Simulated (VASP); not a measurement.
# Fe (P6_3/mmc) in VASP: notebook, part 2 of 2

VASP 6.6.1. Earlier steps stand in the parts before.

### Step 4. Relaxation of cell and atoms, PBE

This run uses another cell than the first one: it holds 2 atoms, not 4.

Contents of INCAR:

```
PREC     = Accurate       # precision mode
ENCUT    = 600            # plane-wave cutoff, eV
EDIFF    = 1E-6           # SCF threshold, eV
ISMEAR   = 0              # smearing method
SIGMA    = 0.1            # smearing width, eV
LREAL    = F              # projectors in reciprocal space
LASPH    = T              # aspherical terms in the spheres
NELM     = 60             # most SCF steps
ALGO     = Fast           # electronic algorithm
ISIF     = 3              # what is computed and relaxed
LWAVE    = F              # write WAVECAR
LCHARG   = F              # write CHGCAR
GGA      = PE             # functional
IBRION   = 2              # ionic algorithm
NSW      = 100            # ionic steps
EDIFFG   = -0.005         # ionic threshold
```

Contents of KPOINTS:

```
Automatic mesh
0
Gamma
  21 21 12
```

Contents of POSCAR:

```
Fe
1.0
    2.4578181175     -0.0000002948      0.0000000000
   -1.2289088034      2.1285330750      0.0000000000
    0.0000000000      0.0000000000      3.8967245069
Fe
2
Direct
    0.0000000000      0.0000000000      0.0000000000
    0.3333333333      0.6666666667      0.5000000000
```

Launch:

```console
cat potpaw_PBE.64/Fe/POTCAR > POTCAR
mpirun -np 1 vasp_std > vasp.out
```

Wall time 3.7 min (1 thread of Intel Xeon Platinum 8488C (Sapphire Rapids), shared host); peak memory 0.22 GiB.

It converged, with:

| Quantity | Value |
| --- | --- |
| Free energy | -16.3122 eV |
| Relaxed volume | 10.18 Å³/atom |
| Relaxed cell | a = 2.459 Å, b = 2.459 Å, c = 3.886 Å, α = 90.00°, β = 90.00°, γ = 120.00° |
| Space group after relaxing (to 0.1 Å) | P6_3/mmc (No. 194) |
| Energy gained by relaxing | 0.1 meV/atom |
| Ionic steps | 10 |
| Pressure after relaxing | 0.0 GPa |
| Band gap on the k mesh | zero (bands 8 and 9 overlap by 1.88 eV) |

The path:
```
step  energy change (eV)  largest force (eV/Å)  pressure (GPa)  volume (Å³)
   1              0.0000                0.0000           -0.36        20.39
   2             -0.0002                0.0000            0.44        20.32
   3             -0.0003                0.0000            0.23        20.34
   4             -0.0003                0.0000           -0.06        20.34
   5             -0.0003                0.0000            0.05        20.34
   6             -0.0003                0.0000            0.18        20.34
   7             -0.0002                0.0000           -0.12        20.36
   8             -0.0003                0.0000            0.05        20.35
   9             -0.0003                0.0000           -0.17        20.35
  10             -0.0003                0.0000           -0.05        20.35
```

Final structure:
```yaml
crystal:
  lattice:
    - [2.45931, 0.00000, 0.00000]
    - [-1.22966, 2.12983, 0.00000]
    - [0.00000, 0.00000, 3.88574]
  atoms:
    - { symbol: Fe, position: [0.00000, 0.00000, 0.00000] }
    - { symbol: Fe, position: [0.33333, 0.66667, 0.50000] }
```

Levels at points of the mesh, in eV from the Fermi level:
| k point | band 5 | band 6 | band 7 | band 8 | band 9 | band 10 | band 11 | band 12 |
| --- | --- | --- | --- | --- | --- | --- | --- | --- |
| (0.00, 0.00, 0.00) | -1.52 | -1.18 | -1.18 | -0.85 | -0.85 | 0.56 | 0.71 | 0.71 |
| (0.00, 0.00, 0.50) | -1.77 | -1.77 | -1.77 | -1.77 | 0.32 | 0.32 | 0.32 | 0.32 |

Caveat: the run has no spin polarisation. Spin polarisation is off, so any magnetic state and its effect on volume and gap are missing.

### Step 5. Relaxation of cell and atoms, PBE

This run uses another cell than the first one, of 10.20 Å³/atom.

Contents of INCAR:

```
PREC     = Accurate       # precision mode
ENCUT    = 600            # plane-wave cutoff, eV
EDIFF    = 1E-6           # SCF threshold, eV
ISMEAR   = 0              # smearing method
SIGMA    = 0.1            # smearing width, eV
LREAL    = False          # projectors in reciprocal space
LASPH    = True           # aspherical terms in the spheres
NELM     = 100            # most SCF steps
ALGO     = Fast           # electronic algorithm
ISIF     = 3              # what is computed and relaxed
LWAVE    = False          # write WAVECAR
LCHARG   = False          # write CHGCAR
GGA      = PE             # functional
IBRION   = 2              # ionic algorithm
NSW      = 65             # ionic steps
EDIFFG   = -0.01          # ionic threshold
```

Contents of KPOINTS:

```
Automatic mesh
0
Gamma
  21 21 6
```

Contents of POSCAR:

```
Fe
1.0
    2.4606269722      0.0000000000      0.0000000000
   -1.2303134861      2.1309654672      0.0000000000
    0.0000000000      0.0000000000      7.7798082622
Fe
4
Direct
    0.0000000000      0.0000000000      0.0000000000
    0.3333333333      0.6666666667      0.2500000000
    0.0000000000      0.0000000000      0.5000000000
    0.6666666667      0.3333333333      0.7500000000
```

Potentials or basis: VASP PAW PBE potentials, release 64 (Fe).

Launch:

```console
cat potpaw_PBE.64/Fe/POTCAR > POTCAR
mpirun -np 1 vasp_std > vasp.out
```

OUTCAR:

```text
PREC = Accurate
   ENCUT = 600
   EDIFF = 1E-6
   ISMEAR = 0
   LREAL = False
   LASPH = True
   NELM = 100
   ISIF = 3
   GGA = PE
   IBRION = 2
   NSW = 65
   EDIFFG = -0.01

 ion  position               nearest neighbor table
   1  0.000  0.000  0.000-   2 2.41   4 2.41   4 2.41   2 2.41   4 2.41   2 2.41
   2  0.333  0.667  0.250-   1 2.41   3 2.41   1 2.41   3 2.41   1 2.41   3 2.41
   3  0.000  0.000  0.500-   2 2.41   4 2.41   4 2.41   2 2.41   4 2.41   2 2.41
   4  0.667  0.333  0.750-   1 2.41   3 2.41   1 2.41   3 2.41   1 2.41   3 2.41

  LATTYP: Found a hexagonal cell.
 ALAT       =     2.4606269722
 C/A-ratio  =     3.1617178671

  Lattice vectors:

 A1 = (   2.4606269722,   0.0000000000,   0.0000000000)
 A2 = (  -1.2303134861,   2.1309654672,   0.0000000000)
 A3 = (   0.0000000000,   0.0000000000,   7.7798082622)

Analysis of symmetry for initial positions (statically):
=====================================================================
 Subroutine PRICEL returns:
 Original cell was already a primitive cell.

 Routine SETGRP: Setting up the symmetry group for a
 hexagonal supercell.

 Subroutine GETGRP returns: Found 24 space group operations
 (whereof 12 operations were pure point group operations)
 out of a pool of 24 trial point group operations.

The static configuration has the point symmetry D_3d.
 The point group associated with its full space group is D_6h.

Analysis of symmetry for dynamics (positions and initial velocities):
=====================================================================
 Subroutine PRICEL returns:
 Original cell was already a primitive cell.

 Routine SETGRP: Setting up the symmetry group for a
 hexagonal supercell.

 Subroutine GETGRP returns: Found 24 space group operations
 (whereof 12 operations were pure point group operations)
 out of a pool of 24 trial point group operations.

The dynamic configuration has the point symmetry D_3d.
 The point group associated with its full space group is D_6h.

 Subroutine INISYM returns: Found 24 space group operations
 (whereof 12 operations are pure point group operations),
 and found     1 'primitive' translations

----------------------------------------------------------------------------------------

                                     Primitive cell

  volume of cell :      40.7935

  direct lattice vectors                    reciprocal lattice vectors
     2.460626972  0.000000000  0.000000000     0.406400487  0.234635431  0.000000000
    -1.230313486  2.130965467  0.000000000     0.000000000  0.469270861  0.000000000
     0.000000000  0.000000000  7.779808262     0.000000000  0.000000000  0.128537872

  length of vectors
     2.460626972  2.460626972  7.779808262     0.469270861  0.469270861  0.128537872

  position of ions in fractional coordinates (direct lattice)
     0.000000000  0.000000000  0.000000000
     0.333333333  0.666666667  0.250000000
     0.000000000  0.000000000  0.500000000
     0.666666667  0.333333333  0.750000000

  ion indices of the primitive-cell ions
   primitive index   ion index
                 1           1
                 2           2
[... 53 lines left out ...]
  0.142857  0.095238  0.000000     12.000000
  0.190476  0.095238  0.000000     12.000000
 [... further k-points ...]
   k-points           NKPTS =    192   k-points in BZ     NKDIM =    192   number of bands    NBANDS=     20
   number of dos      NEDOS =    301   number of ions     NIONS =      4
   total plane-waves  NPLWV =  25600
   dimension x,y,z NGX =    20 NGY =   20 NGZ =   64
   dimension x,y,z NGXF=    40 NGYF=   40 NGZF=  128
   ions per type =               4
   NGX,Y,Z   is equivalent  to a cutoff of  13.51, 13.51, 13.68 a.u.
   NGXF,Y,Z  is equivalent  to a cutoff of  27.02, 27.02, 27.35 a.u.
 SYSTEM =  unknown system
   PREC   = accura    normal or accurate (medium, high low for compatibility)
   ISTART =      0    job   : 0-new  1-cont  2-samecut
   ICHARG =      2    charge: 1-file 2-atom 10-const
   ISPIN  =      1    spin polarized calculation?
   LNONCOLLINEAR =      F non collinear calculations
   LSORBIT =      F    spin-orbit coupling
   LASPH  =      T    aspherical Exc in radial PAW
   ENCUT  =  600.0 eV  44.10 Ry    6.64 a.u.   4.91  4.91 15.54*2*pi/ulx,y,z
   NELM   =    100;   NELMIN=  2; NELMDL= -5     # of ELM steps
   EDIFF  = 0.1E-05   stopping-criterion for ELM
   LREAL  =      F    real-space projection
   EDIFFG = -.1E-01   stopping-criterion for IOM
   NSW    =     65    number of steps for IOM
   IBRION =      2    ionic relax: 0-MD 1-quasi-New 2-CG
   NFREE  =      1    steps in history (QN), initial steepest desc. (CG)
   ISIF   =      3    stress and relaxation
   ISYM   =      2    0-nonsym 1-usesym 2-fastsym
   POTIM  = 0.5000    time-step for ionic-motion
   TEBEG  =    0.0;   TEEND  =   0.0 temperature during run
   PSTRESS=    0.0 pullay stress
   NELECT =      32.0000    total number of electrons
   NUPDOWN=      -1.0000    fix difference up-down
   EMIN   =  10.00;   EMAX   =-10.00  energy-range for DOS
   EFERMI =   0.00;   METHOD = LEGACY
   ISMEAR =     0;   SIGMA  =   0.10  broadening in eV -4-tet -1-fermi 0-gaus
   EFERMI_NEDOS =   21; number of points for ismear=-14 and -15
   IALGO  =     68    algorithm
   IMIX   =      4    mixing-type and parameters
     AMIX     =   0.40;   BMIX     =  1.00
     AMIX_MAG =   1.60;   BMIX_MAG =  1.00
  volume/ion in A,a.u.               =      10.20        68.82
  Fermi-wavevector in a.u.,A,eV,Ry     =   1.509829  2.853163 31.015623  2.279584
  Thomas-Fermi vector in A             =   2.620100
   LORBIT       =      0    0 simple, 1 ext, 2 COOP (PROOUT), +10 PAW based schemes
   GGA     = PE    functional components
   LHFCALC =     F    Hartree Fock is set to
   AEXX    =    0.0000 exact exchange contribution
   IVDW    =     0    specifies the selected vdW correction
   LEPSILON=     F    determine dielectric tensor
   LRPA    =     F    only Hartree local field effects (RPA)
 conjugate gradient relaxation of ions
 non-spin polarized calculation
 RMM-DIIS sequential band-by-band and
 Gauss-broadening in eV      SIGMA  =   0.10
  energy-cutoff  :      600.00
  volume of cell :       40.79
 maximum number of plane-waves:      1398
 NGX is ok and might be reduce to    20

--------------------------------------- Ionic step        1  -------------------------------------------

 number of electron      31.9999993 magnetization

 Free energy of the ion-electron system (eV)
  ---------------------------------------------------
  ext. energy  EPLUGINS =         0.00000000
  ---------------------------------------------------
  free energy    TOTEN  =       -32.39253461 eV

  energy without entropy =      -32.35501282  energy(sigma->0) =      -32.37377372

------------------------ aborting loop because EDIFF is reached ----------------------------------------

  FORCE on cell =-STRESS in cart. coord.  units (eV):
  Direction    XX          YY          ZZ          XY          YZ          ZX
  --------------------------------------------------------------------------------------
  -------------------------------------------------------------------------------------
  Total       -0.4996417     -0.4996417      1.5486505      0.0000000      0.0000000      0.0000000
  in kB      -19.6235783    -19.6235783     60.8237119      0.0000000      0.0000000      0.0000000
  external PRESSURE =       7.1921851 kB  Pullay stress =       0.0000000 kB
[... 139 lines left out ...]
--------------------------------------- Ionic step        5  -------------------------------------------

 number of electron      32.0000010 magnetization

 Free energy of the ion-electron system (eV)
  ---------------------------------------------------
  ext. energy  EPLUGINS =         0.00000000
  ---------------------------------------------------
  free energy    TOTEN  =       -32.40552374 eV

  energy without entropy =      -32.36908468  energy(sigma->0) =      -32.38730421

 E-fermi :   6.8550     XC(G=0): -13.7766

 val. band max:        6.8544728450   @ k =   0.3333   0.2857   0.3333
 cond. band min:       6.8552096463   @ k =   0.2381   0.0952   0.3333
 fundamental gap:      0.0007368013
 Fermi energy:         6.8550405576

 k-point     1 :       0.0000    0.0000    0.0000
  band No.  band energies     occupation
      1      -2.0229      2.00000
      2       0.3522      2.00000
      3       0.3607      2.00000
      4       1.9732      2.00000
      5       4.7329      2.00000
      6       4.7348      2.00000
[... 541 lines left out ...]
     19       7.0476      0.00645
     20       7.3437      0.00000

 [... further k-points ...]

------------------------ aborting loop because EDIFF is reached ----------------------------------------

  FORCE on cell =-STRESS in cart. coord.  units (eV):
  Direction    XX          YY          ZZ          XY          YZ          ZX
  --------------------------------------------------------------------------------------
  -------------------------------------------------------------------------------------
  Total       -0.0034352     -0.0034352     -0.0228016     -0.0000000      0.0000000      0.0000000
  in kB       -0.1346799     -0.1346799     -0.8939561     -0.0000000      0.0000000      0.0000000
  external PRESSURE =      -0.3877720 kB  Pullay stress =       0.0000000 kB
[... 19 lines left out ...]
  FREE ENERGIE OF THE ION-ELECTRON SYSTEM (eV)
  ---------------------------------------------------
  free  energy   TOTEN  =       -32.4055237427 eV

  energy  without entropy=      -32.3690846800  energy(sigma->0) =      -32.38730421

 reached required accuracy - stopping structural energy minimisation
```

It took 10 min on 1 thread of Intel Xeon Platinum 8488C (Sapphire Rapids), shared host; peak memory 0.29 GiB.

Results:

| Quantity | Value |
| --- | --- |
| Free energy | -32.4055 eV |
| Relaxed volume | 10.22 Å³/atom |
| Relaxed cell | a = 2.447 Å, b = 2.447 Å, c = 7.882 Å, α = 90.00°, β = 90.00°, γ = 120.00° |
| Space group after relaxing (to 0.1 Å) | P6_3/mmc (No. 194) |
| Energy gained by relaxing | 3.2 meV/atom |
| Ionic steps | 5 |
| Pressure after relaxing | 0.0 GPa |

Step by step:
```csv
step,energy change (eV),largest force (eV/Å),pressure (GPa),volume (Å³)
1,0.0000,0.0000,0.72,40.79
2,-0.0108,0.0000,-1.32,41.06
3,-0.0127,0.0000,-0.86,40.99
4,-0.0123,0.0000,1.22,40.69
5,-0.0130,0.0000,-0.04,40.87
```

Final structure:
```cif
data_structure
_symmetry_space_group_name_H-M 'P 1'
_symmetry_Int_Tables_number 1
_cell_length_a 2.4468
_cell_length_b 2.4468
_cell_length_c 7.8822
_cell_angle_alpha 90.000
_cell_angle_beta 90.000
_cell_angle_gamma 120.000
_cell_volume 40.87
loop_
_atom_site_label
_atom_site_type_symbol
_atom_site_fract_x
_atom_site_fract_y
_atom_site_fract_z
_atom_site_occupancy
Fe1 Fe 0.00000 0.00000 0.00000 1
Fe2 Fe 0.33333 0.66667 0.25000 1
Fe3 Fe 0.00000 0.00000 0.50000 1
Fe4 Fe 0.66667 0.33333 0.75000 1
```

Levels at points of the mesh, in eV from the Fermi level:
```csv
k point,band 13,band 14,band 15,band 16,band 17,band 18,band 19,band 20
"(0.00, 0.00, 0.00)",-1.38,-1.31,-1.31,-0.46,-0.46,-0.01,-0.01,0.33
"(0.00, 0.00, 0.50)",-1.51,-1.51,-1.19,-1.19,-0.21,-0.21,-0.21,-0.21
```

Caveat: the highest band isn't always empty, so the run may have too few bands; the run has no spin polarisation. Spin polarisation is off, so any magnetic state and its effect on volume and gap are missing.

### Step 6. The runs side by side

| task | cell | k mesh | cutoff (eV) | gap on the mesh (eV) | pressure (GPa) | relaxed volume (Å³/atom) |
| --- | --- | --- | --- | --- | --- | --- |
| single point | a = 2.449, b = 2.449, c = 7.888 Å, angles 90.0, 90.0, 120.0°, 4 atoms, atomic positions A | 21 × 21 × 6 | 520 | none | -0.6 | - |
| single point | a = 2.448, b = 2.448, c = 11.849 Å, angles 90.0, 90.0, 120.0°, 6 atoms, atomic positions B | 21 × 21 × 4 | 520 | none | -0.7 | - |
| relaxation of cell and atoms | relaxed from a = 2.458, b = 2.458, c = 3.897 Å, angles 90.0, 90.0, 120.0°, 2 atoms, atomic positions C | 21 × 21 × 12 | 600 | none | 0.0 | 10.18 |
| relaxation of cell and atoms | relaxed from a = 2.461, b = 2.461, c = 7.780 Å, angles 90.0, 90.0, 120.0°, 4 atoms, atomic positions A | 21 × 21 × 6 | 600 | - | 0.0 | 10.22 |

Alike in all rows: level PBE; potentials or basis VASP PAW PBE potentials, release 64 (Fe); no spin polarisation; smearing gaussian 0.1 eV.

Caveats: the run has no spin polarisation; the highest band isn't always empty, so the run may have too few bands (at least some runs).

Total energies depend on the potentials used, so only differences within one code and one set of settings carry meaning.

Refining the calculation:

The output of one of the VASP runs behind these results (Fe, PBE, 21×21×6 mesh) holds a warning:

```
Your highest band is occupied at some k-points! Unless you are
performing a calculation for an insulator or semiconductor, without
unoccupied bands, you have included TOO FEW BANDS!! Please increase
the parameter NBANDS in file INCAR to ensure that the highest band
is unoccupied at all k-points. It is always recommended to include
a few unoccupied bands to accelerate the convergence of
molecular-dynamics runs (even for insulators or semiconductors),
since the presence of unoccupied bands improves wavefunction
prediction and helps to suppress 'band-crossings'.
```

With 20 bands the highest one wasn't always empty. A run without an empty band can't tell whether further states should be occupied, and if they should, its results are off.

The run was repeated with this line in the INCAR, and nothing else changed:

```
NBANDS = 28
```

The warning no longer appears.

|  | first run | second run |
| --- | --- | --- |
| energy per atom, σ → 0 (eV) | -8.0968 | -8.0968 |
| relaxed volume per atom (Å³) | 10.22 | 10.22 |
| relaxed length of the first cell vector (Å) | 2.447 | 2.447 |
| relaxed length of the third cell vector (Å) | 7.882 | 7.882 |

Here the values hardly move, which could only be known by checking.

Both runs used VASP 6.6.1, the later one in a build with local bug fixes. The second took 5.0 min on one core of an Intel Xeon 6975P-C, on a shared host.
